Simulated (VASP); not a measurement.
# Si3Ge (P-6m2) in VASP: notebook

Runs on Si3Ge. Level: PBE. Tasks: single point, relaxation of cell and atoms.

Program: VASP 6.6.1. These are calculated values, not measurements. Logs are shortened: lines on timing, memory, paths and dates and some standing lists are left out, and cuts for length are marked.

## (1) The cell of the first run

It takes space group P-6m2 (No. 187, hexagonal). The conventional cell has a = 2.801 Å, b = 2.801 Å, c = 9.313 Å, α = 90.00°, β = 90.00°, γ = 120.00°. Si (site symmetry 3m) has 9 Si at 2.70 to 2.80 Å and 3 Ge at 2.97 Å within 3.6 Å. Within 3.6 Å of Si (site symmetry -6m2) lie 12 Si at 2.70 to 2.80 Å. Within 3.7 Å of Ge (site symmetry -6m2) lie 6 Ge at 2.80 Å and 6 Si at 2.97 Å.

## (2) Single point, PBE

File INCAR:

```
PREC = Accurate
ENCUT = 500
EDIFF = 1E-6
ISMEAR = 0
SIGMA = 0.1
LREAL = False
LASPH = True
NELM = 120
ALGO = Normal
ISIF = 2
LWAVE = False
LCHARG = True
GGA = PE
LELF = True
LVHAR = True
NBANDS = 21
GGA_COMPAT = False
```

File KPOINTS:

```
Automatic mesh
0
Gamma
  18 18 4
```

File POSCAR:

```
Si3Ge
1.0
    2.8006392271      0.0000000000      0.0000000000
   -1.4003196136      2.4254247175      0.0000000000
    0.0000000000      0.0000000000      9.3131206294
Si Ge
3 1
Direct
    0.3333333333      0.6666666667      0.7677469060
    0.3333333333      0.6666666667      0.2322530940
    0.6666666667      0.3333333333      0.0000000000
    0.6666666667      0.3333333333      0.5000000000
```

Potentials or basis: VASP PAW PBE potentials, release 64 (Si, Ge_d).

Started as:

```
> cat potpaw_PBE.64/Si/POTCAR potpaw_PBE.64/Ge_d/POTCAR > POTCAR
> mpirun -np 1 vasp_std > vasp.out
```

OUTCAR:

```text
PREC = Accurate
   ENCUT = 500
   EDIFF = 1E-6
   ISMEAR = 0
   LREAL = False
   LASPH = True
   NELM = 120
   ISIF = 2
   GGA = PE

 ion  position               nearest neighbor table
   1  0.333  0.667  0.768-   3 2.70   3 2.70   3 2.70   4 2.97   4 2.97   4 2.97
   2  0.333  0.667  0.232-   3 2.70   3 2.70   3 2.70   4 2.97   4 2.97   4 2.97
   3  0.667  0.333  0.000-   1 2.70   2 2.70   1 2.70   2 2.70   1 2.70   2 2.70
   4  0.667  0.333  0.500-   1 2.97   2 2.97   1 2.97   2 2.97   1 2.97   2 2.97

  LATTYP: Found a hexagonal cell.
 ALAT       =     2.8006392271
 C/A-ratio  =     3.3253553472

  Lattice vectors:

 A1 = (   2.8006392271,   0.0000000000,   0.0000000000)
 A2 = (  -1.4003196136,   2.4254247175,   0.0000000000)
 A3 = (   0.0000000000,   0.0000000000,   9.3131206294)

Analysis of symmetry for initial positions (statically):
=====================================================================
 Subroutine PRICEL returns:
 Original cell was already a primitive cell.

 Routine SETGRP: Setting up the symmetry group for a
 hexagonal supercell.

 Subroutine GETGRP returns: Found 12 space group operations
 (whereof 12 operations were pure point group operations)
 out of a pool of 24 trial point group operations.

The static configuration has the point symmetry D_3h.

Analysis of symmetry for dynamics (positions and initial velocities):
=====================================================================
 Subroutine PRICEL returns:
 Original cell was already a primitive cell.

 Routine SETGRP: Setting up the symmetry group for a
 hexagonal supercell.

 Subroutine GETGRP returns: Found 12 space group operations
 (whereof 12 operations were pure point group operations)
 out of a pool of 24 trial point group operations.

The dynamic configuration has the point symmetry D_3h.

 Subroutine INISYM returns: Found 12 space group operations
 (whereof 12 operations are pure point group operations),
 and found     1 'primitive' translations

----------------------------------------------------------------------------------------

                                     Primitive cell

  volume of cell :      63.2616

  direct lattice vectors                    reciprocal lattice vectors
     2.800639227  0.000000000  0.000000000     0.357061342  0.206149462  0.000000000
    -1.400319614  2.425424717  0.000000000     0.000000000  0.412298923  0.000000000
     0.000000000  0.000000000  9.313120629     0.000000000  0.000000000  0.107375394

  length of vectors
     2.800639227  2.800639227  9.313120629     0.412298923  0.412298923  0.107375394

  position of ions in fractional coordinates (direct lattice)
     0.333333333  0.666666667  0.767746906
     0.333333333  0.666666667  0.232253094
     0.666666667  0.333333333  0.000000000
     0.666666667  0.333333333  0.500000000

  ion indices of the primitive-cell ions
   primitive index   ion index
                 1           1
                 2           2
                 3           3
                 4           4

----------------------------------------------------------------------------------------

 KPOINTS: Automatic mesh

Automatic generation of k-mesh.
 Grid dimensions read from file:
 generate k-points for:   18   18    4

 Generating k-lattice:

  Cartesian coordinates                     Fractional coordinates (reciprocal lattice)
     0.019836741  0.011452748  0.000000000     0.055555556  0.000000000  0.000000000
     0.000000000  0.022905496  0.000000000     0.000000000  0.055555556  0.000000000
     0.000000000  0.000000000  0.026843849     0.000000000  0.000000000  0.250000000

  Length of vectors
     0.022905496  0.022905496  0.026843849

  Shift w.r.t. Gamma in fractional coordinates (k-lattice)
     0.000000000  0.000000000  0.000000000

 Subroutine IBZKPT returns following result:
 ===========================================

 Found    111 irreducible k-points:

 Following reciprocal coordinates:
            Coordinates               Weight
  0.000000  0.000000  0.000000      1.000000
  0.055556 -0.000000  0.000000      6.000000
  0.111111 -0.000000  0.000000      6.000000
  0.166667 -0.000000  0.000000      6.000000
  0.222222  0.000000  0.000000      6.000000
  0.277778 -0.000000  0.000000      6.000000
[... 16 lines left out ...]
  0.333333  0.111111  0.000000     12.000000
  0.388889  0.111111  0.000000     12.000000
 [... further k-points ...]
   k-points           NKPTS =    111   k-points in BZ     NKDIM =    111   number of bands    NBANDS=     21
   number of dos      NEDOS =    301   number of ions     NIONS =      4
   total plane-waves  NPLWV =  28000
   dimension x,y,z NGX =    20 NGY =   20 NGZ =   70
   dimension x,y,z NGXF=    40 NGYF=   40 NGZF=  140
   ions per type =               3   1
   NGX,Y,Z   is equivalent  to a cutoff of  11.87, 11.87, 12.50 a.u.
   NGXF,Y,Z  is equivalent  to a cutoff of  23.74, 23.74, 24.99 a.u.
 SYSTEM =  unknown system
   PREC   = accura    normal or accurate (medium, high low for compatibility)
   ISTART =      0    job   : 0-new  1-cont  2-samecut
   ICHARG =      2    charge: 1-file 2-atom 10-const
   ISPIN  =      1    spin polarized calculation?
   LNONCOLLINEAR =      F non collinear calculations
   LSORBIT =      F    spin-orbit coupling
   LASPH  =      T    aspherical Exc in radial PAW
   ENCUT  =  500.0 eV  36.75 Ry    6.06 a.u.   5.11  5.11 16.98*2*pi/ulx,y,z
   NELM   =    120;   NELMIN=  2; NELMDL= -5     # of ELM steps
   EDIFF  = 0.1E-05   stopping-criterion for ELM
   LREAL  =      F    real-space projection
   EDIFFG = 0.1E-04   stopping-criterion for IOM
   NSW    =      0    number of steps for IOM
   IBRION =     -1    ionic relax: 0-MD 1-quasi-New 2-CG
   NFREE  =      0    steps in history (QN), initial steepest desc. (CG)
   ISIF   =      2    stress and relaxation
   ISYM   =      2    0-nonsym 1-usesym 2-fastsym
   POTIM  = 0.5000    time-step for ionic-motion
   TEBEG  =    0.0;   TEEND  =   0.0 temperature during run
   PSTRESS=    0.0 pullay stress
   NELECT =      26.0000    total number of electrons
   NUPDOWN=      -1.0000    fix difference up-down
   EMIN   =  10.00;   EMAX   =-10.00  energy-range for DOS
   EFERMI =   0.00;   METHOD = LEGACY
   ISMEAR =     0;   SIGMA  =   0.10  broadening in eV -4-tet -1-fermi 0-gaus
   EFERMI_NEDOS =   21; number of points for ismear=-14 and -15
   IALGO  =     38    algorithm
   IMIX   =      4    mixing-type and parameters
     AMIX     =   0.40;   BMIX     =  1.00
     AMIX_MAG =   1.60;   BMIX_MAG =  1.00
  volume/ion in A,a.u.               =      15.82       106.73
  Fermi-wavevector in a.u.,A,eV,Ry     =   1.217174  2.300125 20.157191  1.481512
  Thomas-Fermi vector in A             =   2.352503
   LORBIT       =      0    0 simple, 1 ext, 2 COOP (PROOUT), +10 PAW based schemes
   GGA     = PE    functional components
   LHFCALC =     F    Hartree Fock is set to
   AEXX    =    0.0000 exact exchange contribution
   IVDW    =     0    specifies the selected vdW correction
   LEPSILON=     F    determine dielectric tensor
   LRPA    =     F    only Hartree local field effects (RPA)
 non-spin polarized calculation
 Gauss-broadening in eV      SIGMA  =   0.10
  energy-cutoff  :      500.00
  volume of cell :       63.26
 maximum number of plane-waves:      1627
   NGX = 11   NGY = 11   NGZ = 33

 number of electron      25.9999987 magnetization

 Free energy of the ion-electron system (eV)
  ---------------------------------------------------
  ext. energy  EPLUGINS =         0.00000000
  ---------------------------------------------------
  free energy    TOTEN  =       -18.74705354 eV

  energy without entropy =      -18.73843358  energy(sigma->0) =      -18.74274356

 E-fermi :   8.8976     XC(G=0): -11.1707

 val. band max:        8.8969008823   @ k =   0.4444   0.0556   0.2500
 cond. band min:       8.9184754397   @ k =   0.2222   0.2222   0.2500
 fundamental gap:      0.0215745575
 Fermi energy:         8.8975543593

 k-point     1 :       0.0000    0.0000    0.0000
  band No.  band energies     occupation
      1     -15.8988      2.00000
      2     -15.8756      2.00000
      3     -15.8756      2.00000
      4     -15.7803      2.00000
      5     -15.7803      2.00000
      6      -5.0293      2.00000
[... 13 lines left out ...]
     20      18.6245      0.00000
     21      19.0944      0.00000

 k-point     2 :       0.0556   -0.0000    0.0000
  band No.  band energies     occupation
      1     -15.8960      2.00000
      2     -15.8763      2.00000
      3     -15.8710      2.00000
      4     -15.7830      2.00000
      5     -15.7809      2.00000
      6      -4.9527      2.00000
[... 13 lines left out ...]
     20      18.7705      0.00000
     21      19.0268      0.00000

 k-point     3 :       0.1111   -0.0000    0.0000
  band No.  band energies     occupation
      1     -15.8922      2.00000
      2     -15.8743      2.00000
      3     -15.8580      2.00000
      4     -15.7906      2.00000
      5     -15.7825      2.00000
      6      -4.7228      2.00000
[... 13 lines left out ...]
     20      18.6693      0.00000
     21      19.1008      0.00000

 k-point     4 :       0.1667   -0.0000    0.0000
  band No.  band energies     occupation
      1     -15.8965      2.00000
      2     -15.8611      2.00000
      3     -15.8379      2.00000
      4     -15.8023      2.00000
      5     -15.7851      2.00000
      6      -4.3402      2.00000
[... 13 lines left out ...]
     20      17.5014      0.00000
     21      17.8178      0.00000

 k-point     5 :       0.2222    0.0000    0.0000
  band No.  band energies     occupation
      1     -15.9056      2.00000
      2     -15.8417      2.00000
      3     -15.8165      2.00000
      4     -15.8133      2.00000
      5     -15.7882      2.00000
      6      -3.8055      2.00000
[... 13 lines left out ...]
     20      16.2747      0.00000
     21      16.4611      0.00000

 k-point     6 :       0.2778   -0.0000    0.0000
  band No.  band energies     occupation
      1     -15.9160      2.00000
      2     -15.8316      2.00000
      3     -15.8207      2.00000
      4     -15.7916      2.00000
      5     -15.7869      2.00000
      6      -3.1204      2.00000
[... 13 lines left out ...]
     20      15.0695      0.00000
     21      15.5312      0.00000

 k-point     7 :       0.3333   -0.0000    0.0000
  band No.  band energies     occupation
      1     -15.9260      2.00000
      2     -15.8455      2.00000
      3     -15.8010      2.00000
      4     -15.7947      2.00000
      5     -15.7619      2.00000
      6      -2.2873      2.00000
[... 13 lines left out ...]
     20      14.5427      0.00000
     21      15.0085      0.00000
[... 291 lines left out ...]
      1     -15.8902      2.00000
      2     -15.8602      2.00000
      3     -15.8202      2.00000
      4     -15.7967      2.00000
      5     -15.7914      2.00000
      6      -3.5768      2.00000
[... 13 lines left out ...]
     20      16.3867      0.00000
     21      16.5760      0.00000

 k-point    21 :       0.2222    0.1111    0.0000
  band No.  band energies     occupation
      1     -15.8992      2.00000
      2     -15.8390      2.00000
      3     -15.8331      2.00000
      4     -15.7957      2.00000
      5     -15.7743      2.00000
      6      -2.8924      2.00000
[... 13 lines left out ...]
     20      14.9249      0.00000
     21      15.9865      0.00000

 k-point    22 :       0.2778    0.1111    0.0000
  band No.  band energies     occupation
      1     -15.9078      2.00000
      2     -15.8451      2.00000
      3     -15.8163      2.00000
      4     -15.7997      2.00000
      5     -15.7561      2.00000
      6      -2.0605      2.00000
[... 13 lines left out ...]
     20      13.5342      0.00000
     21      15.5221      0.00000

 k-point    23 :       0.3333    0.1111    0.0000
  band No.  band energies     occupation
      1     -15.9150      2.00000
      2     -15.8548      2.00000
      3     -15.8030      2.00000
      4     -15.7953      2.00000
      5     -15.7439      2.00000
      6      -1.0866      2.00000
[... 13 lines left out ...]
     20      13.7159      0.00000
     21      15.1919      0.00000

 k-point    24 :       0.3889    0.1111    0.0000
  band No.  band energies     occupation
      1     -15.9197      2.00000
      2     -15.8611      2.00000
      3     -15.8052      2.00000
      4     -15.7798      2.00000
      5     -15.7377      2.00000
      6       0.0098      2.00000
[... 13 lines left out ...]
     20      14.4301      0.00000
     21      15.0225      0.00000

 [... further k-points ...]

------------------------ aborting loop because EDIFF is reached ----------------------------------------

  FORCE on cell =-STRESS in cart. coord.  units (eV):
  Direction    XX          YY          ZZ          XY          YZ          ZX
  --------------------------------------------------------------------------------------
  -------------------------------------------------------------------------------------
  Total       -0.0291860     -0.0291860     -0.0350579      0.0000000      0.0000000      0.0000000
  in kB       -0.7391703     -0.7391703     -0.8878850      0.0000000      0.0000000      0.0000000
  external PRESSURE =      -0.7887418 kB  Pullay stress =       0.0000000 kB

 VOLUME and BASIS-vectors are now :
 -----------------------------------------------------------------------------
  energy-cutoff  :      500.00
  volume of cell :       63.26
      direct lattice vectors                 reciprocal lattice vectors
     2.800639227  0.000000000  0.000000000     0.357061342  0.206149462  0.000000000
    -1.400319614  2.425424717  0.000000000     0.000000000  0.412298923  0.000000000
     0.000000000  0.000000000  9.313120629     0.000000000  0.000000000  0.107375394

 POSITION                                       TOTAL-FORCE (eV/Angst)
 -----------------------------------------------------------------------------------
     -0.00000      1.61695      7.15012        -0.000000      0.000000      0.004351
     -0.00000      1.61695      2.16300        -0.000000     -0.000000     -0.004351
      1.40032      0.80847      0.00000         0.000000     -0.000000      0.000000
      1.40032      0.80847      4.65656         0.000000     -0.000000      0.000000
 -----------------------------------------------------------------------------------
    total drift:                                0.000000     -0.000000      0.000000

  FREE ENERGIE OF THE ION-ELECTRON SYSTEM (eV)
  ---------------------------------------------------
  free  energy   TOTEN  =       -18.7470535420 eV

  energy  without entropy=      -18.7384335832  energy(sigma->0) =      -18.74274356
```

Wall time 2.4 min (1 thread of Intel Xeon Platinum 8375C at 2.90GHz (Ice Lake), shared host); peak memory 0.25 GiB.

Results:

```
Free energy            : -18.7471 eV
Pressure               : -0.1 GPa
Largest force          : 0.004 eV/Å
Band gap on the k mesh : zero (bands 13 and 14 overlap by 10.56 eV)
```

Forces in eV/Å, atoms in the order of the input:
```
Si   0.000  0.000  0.004
Si   0.000  0.000 -0.004
Si   0.000  0.000  0.000
Ge   0.000  0.000  0.000
```

Levels at points of the mesh, in eV from the Fermi level:
| k point | band 10 | band 11 | band 12 | band 13 | band 14 | band 15 | band 16 | band 17 |
| --- | --- | --- | --- | --- | --- | --- | --- | --- |
| (0.00, 0.00, 0.00) | -6.38 | 0.94 | 1.20 | 7.58 | 7.58 | 8.93 | 8.93 | 9.18 |
| (0.50, 0.00, 0.00) | -5.55 | -5.52 | -1.73 | -1.62 | -1.22 | 0.58 | 3.00 | 4.63 |
| (0.00, 0.00, 0.50) | -3.57 | -3.02 | 5.49 | 6.52 | 7.65 | 7.65 | 8.62 | 8.62 |
| (0.50, 0.00, 0.50) | -4.92 | -4.00 | -3.82 | -3.10 | 1.56 | 2.40 | 2.79 | 3.10 |

## (3) Single point, PBE

File INCAR:

```
SYSTEM = Si3Ge
ALGO = Normal
EDIFF = 1E-6
ENCUT = 500
GGA = PE
GGA_COMPAT = .FALSE.
ISIF = 2
ISMEAR = 0
LASPH = .TRUE.
LCHARG = .FALSE.
LREAL = .FALSE.
LWAVE = .FALSE.
NBANDS = 21
NELM = 120
PREC = Accurate
SIGMA = 0.1
```

File KPOINTS:

```
k-points
0
G
  18 18 6
  0 0 0
```

File POSCAR:

```
Si3Ge
1.0
    2.8025258019      0.0000000000      0.0000000000
   -1.4012629010      2.4270585392      0.0000000000
    0.0000000000      0.0000000000      9.3079165325
Si Ge
3 1
Direct
    0.3333333333      0.6666666667      0.7677504887
    0.3333333333      0.6666666667      0.2322495113
    0.6666666667      0.3333333333      0.0000000000
    0.6666666667      0.3333333333      0.5000000000
```

Potentials or basis: VASP PAW PBE potentials, release 64 (Si, Ge_d).

Started as:

```
> cat potpaw_PBE.64/Si/POTCAR potpaw_PBE.64/Ge_d/POTCAR > POTCAR
> mpirun -np 1 vasp_std > vasp.out
```

Wall time 2.7 min (1 thread of Intel Xeon Platinum 8375C at 2.90GHz (Ice Lake), shared host); peak memory 0.29 GiB.

Results (log left out):

```yaml
Free_energy: -18.7495 eV
Pressure: -0.1 GPa
Band_gap_on_the_k_mesh: zero (bands 13 and 14 overlap by 10.55 eV)
```

Levels at points of the mesh, in eV from the Fermi level:
| k point | band 11 | band 12 | band 13 | band 14 | band 15 | band 16 |
| --- | --- | --- | --- | --- | --- | --- |
| (0.00, 0.00, 0.00) | 0.91 | 1.17 | 7.51 | 7.51 | 8.85 | 8.85 |
| (0.50, 0.00, 0.00) | -5.57 | -1.77 | -1.66 | -1.27 | 0.54 | 2.93 |
| (0.00, 0.00, 0.50) | -3.05 | 5.47 | 6.49 | 7.57 | 7.57 | 8.54 |
| (0.50, 0.00, 0.50) | -4.04 | -3.87 | -3.14 | 1.52 | 2.36 | 2.75 |

(Continued in part 2 of 2.)

The gap in the log of VASP goes by the Fermi energy; the results here count the filled bands.
